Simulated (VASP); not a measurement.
# LiSe4 in VASP: a series of runs

LiSe4 is run at these levels: PBE; tasks: single point, relaxation of cell and atoms.

All numbers are computed with VASP 6.6.1; they aren't measurements. Logs are shortened: lines on timing, memory, paths and dates and some standing lists are left out, and cuts for length are marked.

## 1. The cell of the first run

The typed cell holds 10 atoms: a = 3.831 Å, b = 7.663 Å, c = 8.834 Å, α = 90.00°, β = 90.00°, γ = 90.01°.

## 2. Single point, PBE

File INCAR:

```
PREC     = Accurate       # precision mode
ENCUT    = 520            # plane-wave cutoff, eV
EDIFF    = 1E-6           # SCF threshold, eV
ISMEAR   = 0              # smearing method
SIGMA    = 0.2            # smearing width, eV
LREAL    = F              # projectors in reciprocal space
LASPH    = T              # aspherical terms in the spheres
NELM     = 100            # most SCF steps
ALGO     = Normal         # electronic algorithm
ISIF     = 2              # what is computed and relaxed
LWAVE    = F              # write WAVECAR
LCHARG   = F              # write CHGCAR
GGA      = PE             # functional
NBANDS   = 38             # bands
```

File KPOINTS:

```
Automatic mesh
0
Gamma
  6 4 4
```

File POSCAR:

```
LiSe4
1.0
    2.7090449786     -2.7093441330      0.0000000000
    5.4180899572      5.4186882660      0.0000000000
    0.0000000000      0.0000000000      8.8340957073
Li Se
2 8
Direct
    0.5000000000      0.2500000000      0.5000000000
    0.5000000000      0.7500000000      0.5000000000
    0.5000000000      0.0000000000      0.2630935645
    0.5000000000      0.5000000000      0.2630935645
    0.5000000000      0.0000000000      0.7369064355
    0.5000000000      0.5000000000      0.7369064355
    0.0000000000      0.2500000000      0.2630935645
    0.0000000000      0.7500000000      0.2630935645
    0.0000000000      0.2500000000      0.7369064355
    0.0000000000      0.7500000000      0.7369064355
```

Potentials or basis: VASP PAW PBE potentials, release 64 (Li_sv, Se).

Command:

```
cat potpaw_PBE.64/Li_sv/POTCAR potpaw_PBE.64/Se/POTCAR > POTCAR
mpirun -np 1 vasp_std > vasp.out
```

OUTCAR:

```text
PREC = Accurate
   ENCUT = 520
   EDIFF = 1E-6
   ISMEAR = 0
   LREAL = F
   LASPH = T
   NELM = 100
   ISIF = 2
   GGA = PE

 ion  position               nearest neighbor table
   1  0.500  0.250  0.500-
   2  0.500  0.750  0.500-
   3  0.500  0.000  0.263-   7 2.71   8 2.71   7 2.71   8 2.71
   4  0.500  0.500  0.263-   8 2.71   7 2.71   7 2.71   8 2.71
   5  0.500  0.000  0.737-   9 2.71  10 2.71   9 2.71  10 2.71
   6  0.500  0.500  0.737-  10 2.71   9 2.71   9 2.71  10 2.71
   7  0.000  0.250  0.263-   4 2.71   3 2.71   3 2.71   4 2.71
   8  0.000  0.750  0.263-   3 2.71   4 2.71   3 2.71   4 2.71
   9  0.000  0.250  0.737-   6 2.71   5 2.71   5 2.71   6 2.71
  10  0.000  0.750  0.737-   5 2.71   6 2.71   5 2.71   6 2.71

  LATTYP: Found a simple monoclinic cell.
 ALAT       =     3.8313796898
 B/A-ratio  =     2.3057218085
 C/A-ratio  =     2.0000000000
 COS(beta)  =    -0.0001104219

  Lattice vectors:

 A1 = (   2.7090449786,  -2.7093441330,   0.0000000000)
 A2 = (   0.0000000000,   0.0000000000,  -8.8340957073)
 A3 = (   5.4180899572,   5.4186882660,   0.0000000000)

Analysis of symmetry for initial positions (statically):
=====================================================================
 Subroutine PRICEL returns following result:

  LATTYP: Found a base centered orthorhombic cell.
 ALAT       =     5.4180899572
 B/A-ratio  =     1.0001104280
 C/A-ratio  =     1.6304815492

  Lattice vectors:

 A1 = (   2.7090449786,  -2.7093441330,   0.0000000000)
 A2 = (   2.7090449786,   2.7093441330,   0.0000000000)
 A3 = (   0.0000000000,   0.0000000000,   8.8340957073)

   2 primitive cells build up your supercell.

 Routine SETGRP: Setting up the symmetry group for a
 simple monoclinic supercell.

 Subroutine GETGRP returns: Found  4 space group operations
 (whereof  4 operations were pure point group operations)
 out of a pool of  4 trial point group operations.

The static configuration has the point symmetry C_2h.

Analysis of symmetry for dynamics (positions and initial velocities):
=====================================================================
 Subroutine PRICEL returns following result:

  LATTYP: Found a base centered orthorhombic cell.
 ALAT       =     5.4180899572
[... 121 lines left out ...]
   LASPH  =      T    aspherical Exc in radial PAW
   ENCUT  =  520.0 eV  38.22 Ry    6.18 a.u.   7.12 14.25 16.43*2*pi/ulx,y,z
   NELM   =    100;   NELMIN=  2; NELMDL= -5     # of ELM steps
   EDIFF  = 0.1E-05   stopping-criterion for ELM
   LREAL  =      F    real-space projection
   EDIFFG = 0.1E-04   stopping-criterion for IOM
   NSW    =      0    number of steps for IOM
   IBRION =     -1    ionic relax: 0-MD 1-quasi-New 2-CG
   NFREE  =      0    steps in history (QN), initial steepest desc. (CG)
   ISIF   =      2    stress and relaxation
   ISYM   =      2    0-nonsym 1-usesym 2-fastsym
   POTIM  = 0.5000    time-step for ionic-motion
   TEBEG  =    0.0;   TEEND  =   0.0 temperature during run
   PSTRESS=    0.0 pullay stress
   NELECT =      54.0000    total number of electrons
   NUPDOWN=      -1.0000    fix difference up-down
   EMIN   =  10.00;   EMAX   =-10.00  energy-range for DOS
   EFERMI =   0.00;   METHOD = LEGACY
   ISMEAR =     0;   SIGMA  =   0.20  broadening in eV -4-tet -1-fermi 0-gaus
   EFERMI_NEDOS =   21; number of points for ismear=-14 and -15
   IALGO  =     38    algorithm
   IMIX   =      4    mixing-type and parameters
     AMIX     =   0.40;   BMIX     =  1.00
     AMIX_MAG =   1.60;   BMIX_MAG =  1.00
  volume/ion in A,a.u.               =      25.94       175.02
  Fermi-wavevector in a.u.,A,eV,Ry     =   0.970298  1.833598 12.809596  0.941479
  Thomas-Fermi vector in A             =   2.100422
   LORBIT       =      0    0 simple, 1 ext, 2 COOP (PROOUT), +10 PAW based schemes
   GGA     = PE    functional components
   LHFCALC =     F    Hartree Fock is set to
   AEXX    =    0.0000 exact exchange contribution
   IVDW    =     0    specifies the selected vdW correction
   LEPSILON=     F    determine dielectric tensor
   LRPA    =     F    only Hartree local field effects (RPA)
 non-spin polarized calculation
 Gauss-broadening in eV      SIGMA  =   0.20
  energy-cutoff  :      520.00
  volume of cell :      259.36
 maximum number of plane-waves:      7036
   NGX = 15   NGY = 29   NGZ = 33

 number of electron      54.0000031 magnetization

 Free energy of the ion-electron system (eV)
  ---------------------------------------------------
  ext. energy  EPLUGINS =         0.00000000
  ---------------------------------------------------
  free energy    TOTEN  =       -34.29722068 eV

  energy without entropy =      -34.18818094  energy(sigma->0) =      -34.24270081

 E-fermi :   2.1223     XC(G=0):  -8.3206

 val. band max:        2.1125430319   @ k =   0.0000   0.2500   0.0000
 cond. band min:       2.1340229103   @ k =   0.1667   0.5000   0.0000
 fundamental gap:      0.0214798784
 Fermi energy:         2.1222823905

 k-point     1 :       0.0000    0.0000    0.0000
  band No.  band energies     occupation
      1     -44.0615      2.00000
      2     -44.0612      2.00000
      3     -13.1684      2.00000
      4     -13.0891      2.00000
      5     -11.1635      2.00000
      6     -11.1427      2.00000
[... 973 lines left out ...]
     37       7.3766      0.00000
     38       7.4578      0.00000

 [... further k-points ...]
[... 5 lines left out ...]
  --------------------------------------------------------------------------------------
  -------------------------------------------------------------------------------------
  Total       -0.3457184     -0.3604102     -0.0972334     -2.1022943      0.0000000      0.0000000
  in kB       -2.1356527     -2.2264101     -0.6006530    -12.9867842      0.0000000      0.0000000
  external PRESSURE =      -1.6542386 kB  Pullay stress =       0.0000000 kB

 VOLUME and BASIS-vectors are now :
 -----------------------------------------------------------------------------
  energy-cutoff  :      520.00
  volume of cell :      259.36
      direct lattice vectors                 reciprocal lattice vectors
     2.709044979 -2.709344133  0.000000000     0.184566888 -0.184546508  0.000000000
     5.418089957  5.418688266  0.000000000     0.092283444  0.092273254  0.000000000
     0.000000000  0.000000000  8.834095707     0.000000000  0.000000000  0.113197777

 POSITION                                       TOTAL-FORCE (eV/Angst)
 -----------------------------------------------------------------------------------
      2.70904      0.00000      4.41705         0.000000     -0.000000     -0.000000
      5.41809      2.70934      4.41705         0.000000     -0.000000     -0.000000
      1.35452     -1.35467      2.32419        -0.000000      0.000000     -0.011542
      4.06357      1.35467      2.32419        -0.000000     -0.000000     -0.011542
      1.35452     -1.35467      6.50990         0.000000     -0.000000      0.011542
      4.06357      1.35467      6.50990        -0.000000     -0.000000      0.011542
      1.35452      1.35467      2.32419         0.000000      0.000000      0.012218
      4.06357      4.06402      2.32419         0.000000      0.000000      0.012218
      1.35452      1.35467      6.50990         0.000000      0.000000     -0.012218
      4.06357      4.06402      6.50990         0.000000      0.000000     -0.012218
 -----------------------------------------------------------------------------------
    total drift:                                0.000000     -0.000000      0.000000

  FREE ENERGIE OF THE ION-ELECTRON SYSTEM (eV)
  ---------------------------------------------------
  free  energy   TOTEN  =       -34.2972206759 eV

  energy  without entropy=      -34.1881809410  energy(sigma->0) =      -34.24270081
```

OSZICAR:

```text
N       E                     dE             d eps       ncg     rms          rms(c)
DAV:   1     0.340995402080E+03    0.34100E+03   -0.21651E+04  3192   0.125E+03
DAV:   2     0.518123298844E+01   -0.33581E+03   -0.32270E+03  4034   0.240E+02
DAV:   3    -0.316996495001E+02   -0.36881E+02   -0.36451E+02  4672   0.779E+01
DAV:   4    -0.343089059523E+02   -0.26093E+01   -0.25857E+01  5548   0.178E+01
DAV:   5    -0.346827765477E+02   -0.37387E+00   -0.37373E+00  4834   0.363E+00    0.962E+00
DAV:   6    -0.343486555562E+02    0.33412E+00   -0.51983E-01  3790   0.263E+00    0.573E+00
DAV:   7    -0.342991911860E+02    0.49464E-01   -0.56112E-01  3670   0.262E+00    0.721E-01
DAV:   8    -0.342961792756E+02    0.30119E-02   -0.79088E-02  3694   0.111E+00    0.332E-01
DAV:   9    -0.342970401321E+02   -0.86086E-03   -0.37369E-03  4804   0.241E-01    0.904E-02
DAV:  10    -0.342971002190E+02   -0.60087E-04   -0.13198E-03  3844   0.140E-01    0.280E-02
DAV:  11    -0.342972066406E+02   -0.10642E-03   -0.17479E-04  3912   0.530E-02    0.203E-02
DAV:  12    -0.342972212734E+02   -0.14633E-04   -0.33105E-05  3960   0.246E-02    0.181E-02
DAV:  13    -0.342972206759E+02    0.59751E-06   -0.44156E-06  3590   0.860E-03
   1 F= -.34297221E+02 E0= -.34242701E+02  d E =-.109040E+00
```

stdout:

```text
POSCAR found type information on POSCAR LiSe
 POSCAR found :  2 types and      10 ions
 scaLAPACK will be used
 LDA part: xc-table for (Slater+PW92), standard interpolation
 POSCAR, INCAR and KPOINTS ok, starting setup
 FFT: planning ... GRIDC
 FFT: planning ... GRID_SOFT
 FFT: planning ... GRID
 WAVECAR not read
 entering main loop
```

It took 3.4 min on 1 thread of Intel Xeon 6975P-C (Granite Rapids), shared host; peak memory 0.5 GiB.

What came out:

| Quantity | Value |
| --- | --- |
| Free energy | -34.2972 eV |
| Largest force | 0.012 eV/Å |
| Band gap on the k mesh | zero (bands 27 and 28 overlap by 3.79 eV) |

Forces in eV/Å, atoms in the order of the input:
```
Li   0.000  0.000  0.000
Li   0.000  0.000  0.000
Se   0.000  0.000 -0.012
Se   0.000  0.000 -0.012
Se   0.000  0.000  0.012
Se   0.000  0.000  0.012
Se   0.000  0.000  0.012
Se   0.000  0.000  0.012
Se   0.000  0.000 -0.012
Se   0.000  0.000 -0.012
```

Levels at points of the mesh, in eV from the Fermi level:
```
           k point  band 23  band 24  band 25  band 26  band 27  band 28  band 29  band 30  band 31  band 32
(0.00, 0.00, 0.00)    -1.69    -1.53    -1.47    -1.35    -1.27    -1.16     0.33     1.03     3.07     3.11
(0.50, 0.00, 0.00)    -1.68    -1.53    -1.47    -1.35    -1.28    -1.16    -1.08    -1.07     4.08     4.19
(0.00, 0.50, 0.00)    -0.78    -0.78     0.16     0.16     0.92     0.92     1.03     1.03     1.28     1.28
(0.50, 0.50, 0.00)    -1.41    -1.41    -1.31    -1.31     2.44     2.44     2.53     2.53     2.61     2.61
(0.00, 0.00, 0.50)    -1.76    -1.71    -1.43    -1.43    -1.25    -1.18     0.47     0.86     3.12     3.13
(0.50, 0.00, 0.50)    -1.75    -1.70    -1.44    -1.44    -1.33    -1.33    -1.25    -1.18     4.52     4.60
(0.00, 0.50, 0.50)    -0.60    -0.60    -0.07    -0.07     0.94     0.94     1.01     1.01     1.31     1.31
(0.50, 0.50, 0.50)    -1.70    -1.70    -1.61    -1.61     2.46     2.46     2.52     2.52     2.62     2.62
```

Caveat: the cutoff is under 1.25 times the usual one of these potentials, so pressure, stress and relaxed cells hold a basis-set (Pulay) error.

## 3. Relaxation of cell and atoms, PBE

This run uses another cell than the first one: it holds 5 atoms, not 10.

File INCAR:

```
  PREC = Accurate
  ENCUT = 600
  EDIFF = 1E-7
  ISMEAR = 0
  SIGMA = 0.1
  LREAL = False
  LASPH = True
  NELM = 60
  ALGO = Normal
  ISIF = 3
  LWAVE = False
  LCHARG = False
  GGA = PE
  IBRION = 2
  NSW = 100
  EDIFFG = -0.01
```

File KPOINTS:

```
Automatic mesh
0
Gamma
  10 10 4
```

File POSCAR:

```
LiSe4
1.0
    2.7090449786     -2.7093441330      0.0000000000
    2.7090449786      2.7093441330      0.0000000000
    0.0000000000      0.0000000000      8.8340957073
Li Se
1 4
Direct
    0.5000000000      0.5000000000      0.5000000000
    0.5000000000      0.0000000000      0.2630935645
    0.5000000000      0.0000000000      0.7369064355
    0.0000000000      0.5000000000      0.2630935645
    0.0000000000      0.5000000000      0.7369064355
```

Potentials or basis: VASP PAW PBE potentials, release 64 (Li_sv, Se).

Command:

```
cat potpaw_PBE.64/Li_sv/POTCAR potpaw_PBE.64/Se/POTCAR > POTCAR
mpirun -np 1 vasp_std > vasp.out
```

Run time: 2 min. Hardware: 1 thread of Intel Xeon 6975P-C (Granite Rapids), shared host; peak memory 0.4 GiB.

The run converged. Its results:

```
Free energy             : -17.1645 eV
Pressure after relaxing : 0.0 GPa
```

Forces in eV/Å, atoms in the order of the input:
```
Li   0.000  0.000  0.000
Se   0.000  0.000 -0.003
Se   0.000  0.000  0.003
Se   0.000  0.000 -0.003
Se   0.000  0.000  0.003
```

Final structure:
```
Li Se
1.0
     2.70904   -2.70934    0.00000
     2.70904    2.70934    0.00000
     0.00000    0.00000    8.83410
Li Se
1 4
Direct
  0.50000 0.50000 0.50000
  0.50000 0.00000 0.26309
  0.50000 0.00000 0.73691
  0.00000 0.50000 0.26309
  0.00000 0.50000 0.73691
```

Levels at points of the mesh, in eV from the Fermi level:
```csv
k point,band 11,band 12,band 13,band 14,band 15,band 16
"(0.00, 0.00, 0.00)",-3.48,0.37,1.07,3.11,3.17,3.17
"(0.50, 0.00, 0.00)",-1.72,-1.64,-1.49,-1.41,-1.30,-1.23
"(0.50, 0.50, 0.00)",-2.14,-1.04,-1.04,4.12,4.22,4.91
"(0.00, 0.00, 0.50)",-3.86,0.51,0.90,3.18,3.18,3.25
"(0.50, 0.00, 0.50)",-1.79,-1.71,-1.65,-1.38,-1.38,-1.20
"(0.50, 0.50, 0.50)",-1.96,-1.29,-1.29,4.56,4.63,4.68
```

Caveat: the cutoff is under 1.25 times the usual one of these potentials, so pressure, stress and relaxed cells hold a basis-set (Pulay) error; the relaxation stopped at its first step, so nothing moved; the highest band isn't always empty, so the run may have too few bands.

The gap in the log of VASP goes by the Fermi energy; the results here count the filled bands.

Checking the settings:

There is a warning in the output of one of the VASP runs behind these results (LiSe4, PBE, 10×10×4 mesh):

```
Your highest band is occupied at some k-points! Unless you are
performing a calculation for an insulator or semiconductor, without
unoccupied bands, you have included TOO FEW BANDS!! Please increase
the parameter NBANDS in file INCAR to ensure that the highest band
is unoccupied at all k-points. It is always recommended to include
a few unoccupied bands to accelerate the convergence of
molecular-dynamics runs (even for insulators or semiconductors),
since the presence of unoccupied bands improves wavefunction
prediction and helps to suppress 'band-crossings'.
```

With 17 bands the highest one wasn't always empty. A run without an empty band can't tell whether further states should be occupied, and if they should, its results are off.

The run was repeated with this line in the INCAR, all else as before:

```
NBANDS = 24
```

The warning no longer appears.

|  | first run | second run |
| --- | --- | --- |
| energy per atom, σ → 0 (eV) | -3.4323 | -3.4323 |
| relaxed volume per atom (Å³) | 25.94 | 25.94 |
| relaxed length of the first cell vector (Å) | 3.831 | 3.831 |
| relaxed length of the third cell vector (Å) | 8.834 | 8.834 |

Here the values hardly move, which could only be known by checking.

Both runs used VASP 6.6.1, the later one in a build with local bug fixes. The second took 276 s on one core of an Intel Xeon Platinum 8375C, on a shared host.
